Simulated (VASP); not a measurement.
# PbF2 (Fluorocronite): a GW gap and what it depends on, part 2 of 2

How far does the GW correction to the gap of PbF2 (Fluorocronite) depend on the settings? The starting structure is a measured crystal structure from the Crystallography Open Database. Cell and atoms stay as given.

VASP 6.6.1.

Results so far: G0W0 (response cutoff 100 eV, 4×4×4 mesh) 7.07 eV; G0W0 (response cutoff 160 eV, 4×4×4 mesh) 7.09 eV.

The database entry behind the starting cell differs from later determinations by our own check (about 0.2 % short, mineral), so it need not match the best structure at ambient conditions.

## Step 4: G0W0 (response cutoff 240 eV, 4×4×4 mesh)

Level of this step: G0W0 on LDA; plane waves and PAW (Pb_d_GW, F_GW) (VASP).

It reads the orbitals and their derivatives (WAVECAR and WAVEDER) of a run with the empty bands, which follows a ground-state run; neither is shown.

INCAR reads:

```
SYSTEM = PbF2
PREC = Accurate
ENCUT = 520
ISMEAR = 0
SIGMA = 0.01
LREAL = .FALSE.
GGA = CA
NBANDS = 444
ALGO = EVGW0
NELMGW = 1
ENCUTGW = 240
NOMEGA = 40
PRECFOCK = Fast
NBANDSGW = 24
LWAVE = .FALSE.
LCHARG = .FALSE.
```

POSCAR reads:

```
PbF2
1.0
    0.0000000000      2.9653000000      2.9653000000
    2.9653000000      0.0000000000      2.9653000000
    2.9653000000      2.9653000000      0.0000000000
Pb F
1 2
Direct
    0.0000000000      0.0000000000      0.0000000000
    0.7500000000      0.7500000000      0.7500000000
    0.2500000000      0.2500000000      0.2500000000
```

KPOINTS reads:

```
Automatic mesh
0
Gamma
4 4 4
0 0 0
```

PAW data sets: Pb_d_GW and F_GW (LDA family, release 64).

The run is started by

```console
mpirun -np 4 vasp_std
```

Output:

```text
[banner, memory and clock lines left out]
running    4 mpi-ranks, on    1 nodes
[...]
|                                                                             |
|           W    W    AA    RRRRR   N    N  II  N    N   GGGG   !!!           |
|           W    W   A  A   R    R  NN   N  II  NN   N  G    G  !!!           |
|           W    W  A    A  R    R  N N  N  II  N N  N  G       !!!           |
|           W WW W  AAAAAA  RRRRR   N  N N  II  N  N N  G  GGG   !            |
|           WW  WW  A    A  R   R   N   NN  II  N   NN  G    G                |
|           W    W  A    A  R    R  N    N  II  N    N   GGGG   !!!           |
|                                                                             |
|     The default for ENCUTGWSOFT is different in this version of VASP.       |
|     please manually set ENCUTGWSOFT =240 in the INCAR file.                 |
|                                                                             |

 LDA part: xc-table for (Slater(with rela. corr.)+CA(PZ))
[...]
total number of BLAS operations       6455.08 Gflops
NQ=   4    0.2500    0.2500    0.0000,
|.........|.........|.........|.........|.........|.........|.........|.........
 performed       5744000 updates of chi_q(r,r)
 total number of BLAS operations       8850.99 Gflops
NQ=   5    0.5000    0.2500    0.0000,
|.........|.........|.........|.........|.........|.........|.........|.........
 performed       7846000 updates of chi_q(r,r)
 total number of BLAS operations      12062.93 Gflops
NQ=   6   -0.2500    0.2500    0.0000,
|.........|.........|.........|.........|.........|.........|.........|.........
 performed       9735000 updates of chi_q(r,r)
 total number of BLAS operations      14922.92 Gflops
NQ=   7    0.5000    0.5000    0.0000,
|.........|.........|.........|.........|.........|.........|.........|.........
 performed      11027000 updates of chi_q(r,r)
 total number of BLAS operations      16961.38 Gflops
NQ=   8   -0.2500    0.5000    0.2500,
|.........|.........|.........|.........|.........|.........|.........|.........
 performed      12660000 updates of chi_q(r,r)
 total number of BLAS operations      19537.61 Gflops
 resolving degeneracies of screened two electron integrals

 calculate QP shifts <psi_nk| G(iteration)W_0 |psi_nk>: iteration 1
 entering main loop
[key lines of the parts left out:]
E-fermi :   1.8713
```

Run time: 7.5 min. Hardware: 4 MPI ranks of AMD EPYC 7R43, shared host; peak memory 2 GiB.

Parts of OUTCAR (step 4):

```text
 QP shifts <psi_nk| G(iteration)W_0 |psi_nk>: iteration 1
 for sc-GW calculations column KS-energies equals QP-energies in previous step
 and V_xc(KS)=  KS-energies - (<T + V_ion + V_H > + <T+V_H+V_ion>^1  + <V_x>^1)
 k-point   1 :       0.0000    0.0000    0.0000
  band No.  KS-energies  QP-energies   sigma(KS)   V_xc(KS)     V^pw_x(r,r')   Z            occupation Imag(sigma)
    ...
     12      -2.7333      -5.0544     -23.6871     -20.7669     -28.5078       0.7948       2.0000       1.2048
     13      -2.2361      -4.2789     -24.2367     -21.6521     -29.1083       0.7904       2.0000       1.1846
     14      -2.2361      -4.2789     -24.2367     -21.6521     -29.1083       0.7904       2.0000       1.1846
     15      -2.2361      -4.2789     -24.2367     -21.6521     -29.1083       0.7904       2.0000       1.1846
     16       6.3336       7.4217      -9.0236     -10.2639      -5.7184       0.8773       0.0000      -0.5627
     17       6.3336       7.4217      -9.0236     -10.2639      -5.7184       0.8773       0.0000      -0.5627
     18       6.3336       7.4217      -9.0236     -10.2639      -5.7184       0.8773       0.0000      -0.5627
     19      10.0203      10.9204      -6.4813      -7.4804      -2.9830       0.9009       0.0000      -0.6496
    ...

[... 1 part as in an earlier step ...]

[... 2 further parts left out ...]
[key lines of the parts left out:]
E-fermi :   1.8713
```

G0W0 (response cutoff 240 eV, 4×4×4 mesh): the quasiparticle gap on this mesh is 7.190 eV, +2.965 eV from the LDA gap on the same points, with 444 bands.

## Step 5: GW0 with iterated eigenvalues (response cutoff 160 eV, 4×4×4 mesh)

It reads the orbitals and their derivatives (WAVECAR and WAVEDER) of a run with the empty bands, which follows a ground-state run; neither is shown.

Edit INCAR of step 4 so:

```diff
@@ -7,6 +7,6 @@
 GGA = CA
-NBANDS = 444
+NBANDS = 240
 ALGO = EVGW0
-NELMGW = 1
-ENCUTGW = 240
+NELMGW = 4
+ENCUTGW = 160
 NOMEGA = 40
```

POSCAR is that of step 4.

KPOINTS is that of step 4.

The run is started by

```console
mpirun -np 4 vasp_std
```

Output:

```text
[banner, memory and clock lines left out]
running    4 mpi-ranks, on    1 nodes
[...]
|                                                                             |
|           W    W    AA    RRRRR   N    N  II  N    N   GGGG   !!!           |
|           W    W   A  A   R    R  NN   N  II  NN   N  G    G  !!!           |
|           W    W  A    A  R    R  N N  N  II  N N  N  G       !!!           |
|           W WW W  AAAAAA  RRRRR   N  N N  II  N  N N  G  GGG   !            |
|           WW  WW  A    A  R   R   N   NN  II  N   NN  G    G                |
|           W    W  A    A  R    R  N    N  II  N    N   GGGG   !!!           |
|                                                                             |
|     The default for ENCUTGWSOFT is different in this version of VASP.       |
|     please manually set ENCUTGWSOFT =160 in the INCAR file.                 |
|                                                                             |

 LDA part: xc-table for (Slater(with rela. corr.)+CA(PZ))
[...]
total number of BLAS operations       1956.12 Gflops
NQ=   6   -0.2500    0.2500    0.0000,
|.........|.........|.........|.........|.........|.........|.........|.........
 performed       5182000 updates of chi_q(r,r)
 total number of BLAS operations       2412.90 Gflops
NQ=   7    0.5000    0.5000    0.0000,
|.........|.........|.........|.........|.........|.........|.........|.........
 performed       5867000 updates of chi_q(r,r)
 total number of BLAS operations       2702.98 Gflops
NQ=   8   -0.2500    0.5000    0.2500,
|.........|.........|.........|.........|.........|.........|.........|.........
 performed       6736000 updates of chi_q(r,r)
 total number of BLAS operations       3144.84 Gflops
 resolving degeneracies of screened two electron integrals

 calculate QP shifts <psi_nk| G(iteration)W_0 |psi_nk>: iteration 1
 allocating  10 responsefunctions rank=   260
 shmem allocating  40 responsefunctions rank=   260
 response function shared by NCSHMEM nodes    1
 Doing           10  frequencies on each core in blocks of           40
NQ=   1    0.0000    0.0000    0.0000,
 ERROR in DETERMINE_SLOT_INTER_WEIGHT: the frequency range is not sufficient
   315.061525791312        314.9590
Abort(1) on node <host> (rank 3 in comm 0): application called MPI_Abort(MPI_COMM_WORLD, 1) - process 3
[key lines of the parts left out:]
E-fermi :   1.8713
```

Run time: 3.7 min. Hardware: 4 MPI ranks.

VASP stopped with this message: “ERROR in DETERMINE_SLOT_INTER_WEIGHT: the frequency range is not sufficient”.

## Step 6: The runs compared

```csv
run,ended,LDA gap on the mesh (eV),GW gap (eV),correction (eV),bands
"G0W0 (response cutoff 100 eV, 4×4×4 mesh)",finished,4.225,7.073,2.848,120
"G0W0 (response cutoff 160 eV, 4×4×4 mesh)",finished,4.225,7.095,2.87,240
"G0W0 (response cutoff 240 eV, 4×4×4 mesh)",finished,4.225,7.19,2.965,444
"GW0 with iterated eigenvalues (response cutoff 160 eV, 4×4×4 mesh)",stopped by VASP,-,-,-,240
```

## Step 7: Outcome

```json
{
 "gap, G0W0 (response cutoff 100 eV, 4×4×4 mesh)": "7.073 eV",
 "gap, G0W0 (response cutoff 160 eV, 4×4×4 mesh)": "7.095 eV",
 "gap, G0W0 (response cutoff 240 eV, 4×4×4 mesh)": "7.190 eV"
}
```

What this shows: The correction to the LDA gap of PbF2 (Fluorocronite) is +2.848 eV at a response cutoff of 100 eV, +2.870 eV at a response cutoff of 160 eV, +2.965 eV at a response cutoff of 240 eV. The number of bands rises with the cutoff. The quasiparticle gap is indirect in all runs, and the LDA gap on the same mesh may lie between other points, in which case the correction mixes two transitions. VASP warns in its log that the frequency grid doesn't suit these quasiparticle energies and asks for more k-points, so these gaps are no firm results. Spin-orbit coupling is left out, which with elements this heavy can change the gap by tenths of an eV or more. From a response cutoff of 160 to 240 eV the correction still moves by +0.096 eV, so cutoff and bands aren't shown to be converged. The LDA gap along the bands, from another run on this structure, is 4.224 eV. On the 4×4×4 mesh it is 4.225 eV, so this mesh comes close to the edges. No result to use came from GW0 with iterated eigenvalues (response cutoff 160 eV, 4×4×4 mesh). Further runs on this material are not shown.

## Correction: the frequency grid was too coarse

The main run discussed here is from an earlier part, so its input isn't shown above.

The log of the run of G0W0 on LDA for PbF2 with 120 bands and a gap of 7.073 eV holds a warning that should have been acted on:

```text
 -----------------------------------------------------------------------------
|                                                                             |
|           W    W    AA    RRRRR   N    N  II  N    N   GGGG   !!!           |
|           W    W   A  A   R    R  NN   N  II  NN   N  G    G  !!!           |
|           W    W  A    A  R    R  N N  N  II  N N  N  G       !!!           |
|           W WW W  AAAAAA  RRRRR   N  N N  II  N  N N  G  GGG   !            |
|           WW  WW  A    A  R   R   N   NN  II  N   NN  G    G                |
|           W    W  A    A  R    R  N    N  II  N    N   GGGG   !!!           |
|                                                                             |
|     Automatic setting of frequency mesh for GW failed. Frequency mesh       |
|     properly not suitable for determining QP energies. Consider             |
|     increasing number of kpoints.                                           |
|                                                                             |
 -----------------------------------------------------------------------------
```

NOMEGA = 40 has to cover frequencies up to 248 eV, and near 10 eV its points are 2.21 eV apart. Its first step, 2.32 eV, is too large beside a starting gap of 4.23 eV. The warning suggests more k points, but the grid itself can be refined on the same mesh. A coarse grid also brings a wide broadening, because the default CSHIFT goes as OMEGAMAX/NOMEGA, and that shifts the quasiparticle levels.

The rerun takes more frequencies, sets the end of the grid's dense part (OMEGAMAX), and fixes CSHIFT so that grid and broadening can be tested one at a time. After a fresh ground state and empty bands, the GW step runs with these changes:

```diff
-NOMEGA = 40
+NOMEGA = 384
+MAXMEM = 1400
+OMEGAMAX = 30
+CSHIFT = 0.2
```

MAXMEM only caps each rank's memory. Started by `mpirun -np 8 vasp_std`, it gives these band edges in OUTCAR:

```text
 k-point   3 :       0.5000    0.0000    0.0000
  band No.  KS-energies  QP-energies   sigma(KS)   V_xc(KS)     V^pw_x(r,r')   Z            occupation Imag(sigma)
    ...
     15      -0.2656      -1.3915     -22.1937     -20.7135     -26.1881       0.7606       2.0000       0.0447
    ...
 k-point   7 :       0.5000    0.5000    0.0000
  band No.  KS-energies  QP-energies   sigma(KS)   V_xc(KS)     V^pw_x(r,r')   Z            occupation Imag(sigma)
    ...
     16       3.9839       4.7597      -9.6291     -10.5573      -6.4616       0.8358       0.0000      -0.0316
```

All runs of the test:

| run | NOMEGA | OMEGAMAX (eV) | CSHIFT (eV) | spacing near 10 eV (eV) | grid warning | gap (eV) | wall time |
| --- | --- | --- | --- | --- | --- | --- | --- |
| first run | 40 | default | default | 2.21 | yes | 7.073 | 85 s |
| the same again | 40 | default | default | 2.21 | yes | 7.073 | 55 s |
| test | 192 | 30 | 0.4 | 0.30 | no | 6.164 | 52 s |
| test | 192 | 30 | 0.2 | 0.30 | no | 6.150 | 52 s |
| rerun | 384 | 30 | 0.2 | 0.15 | no | 6.151 | 54 s |

Doubling the grid from 192 to 384 points moves the gap by 1 meV, and the warning is gone. Halving the broadening from 0.4 to 0.2 eV moves it by 14 meV. The rerun is thus converged in the frequency integration to about 0.02 eV. The first run was on 4 MPI ranks of AMD EPYC 7R43 (Zen 3), shared host. The new runs used another build of VASP 6.6.1, on 8 MPI ranks of AMD EPYC (Zen 3) in a virtual machine, shared host.

Each of these GW runs was repeated in this way:

| run | first gap (eV) | rerun (eV) | change (eV) | direct gap (eV) | NOMEGA | last doubling (eV) | wall time, on various hosts |
| --- | --- | --- | --- | --- | --- | --- | --- |
| G0W0 on LDA, 120 bands, ENCUTGW 100 eV | 7.073 | 6.151 | -0.922 | 7.347 → 6.447 | 40 → 384 | +0.001 | 85 s (4 ranks) → 54 s (8 ranks) |
| G0W0 on LDA, 240 bands, ENCUTGW 160 eV | 7.095 | 6.187 | -0.908 | 7.384 → 6.498 | 40 → 384 | -0.006 | 2.9 min (4 ranks) → 2.3 min (8 ranks) |
| G0W0 on LDA, 444 bands, ENCUTGW 240 eV (step 4) | 7.190 | 6.282 | -0.908 | 7.473 → 6.587 | 40 → 384 | -0.004 | 7.5 min (4 ranks) → 4.8 min (12 ranks) |

The coarse grids put every gap too high, by 0.91 to 0.92 eV. The reruns' values replace them. Differences between these gaps change by up to 0.014 eV. Anything else that rests on VASP's first quasiparticle levels still carries the first grid's error. Convergence in the bands, the response cutoff and the k mesh is a separate matter, which this test doesn't settle.

[Lines on the potential files, build, host, timing and source positions are cut from VASP's logs without a mark.]

[Logs are printed without paths, hosts, clocks, repeated set-up lines and the standing remarks that a program may print on its own settings, such as how far it seeks lower states.]

[Hosts, paths, dates, database ids (printed as entryN), source tags and the programs' standing remarks are cut or masked in the printed files.]
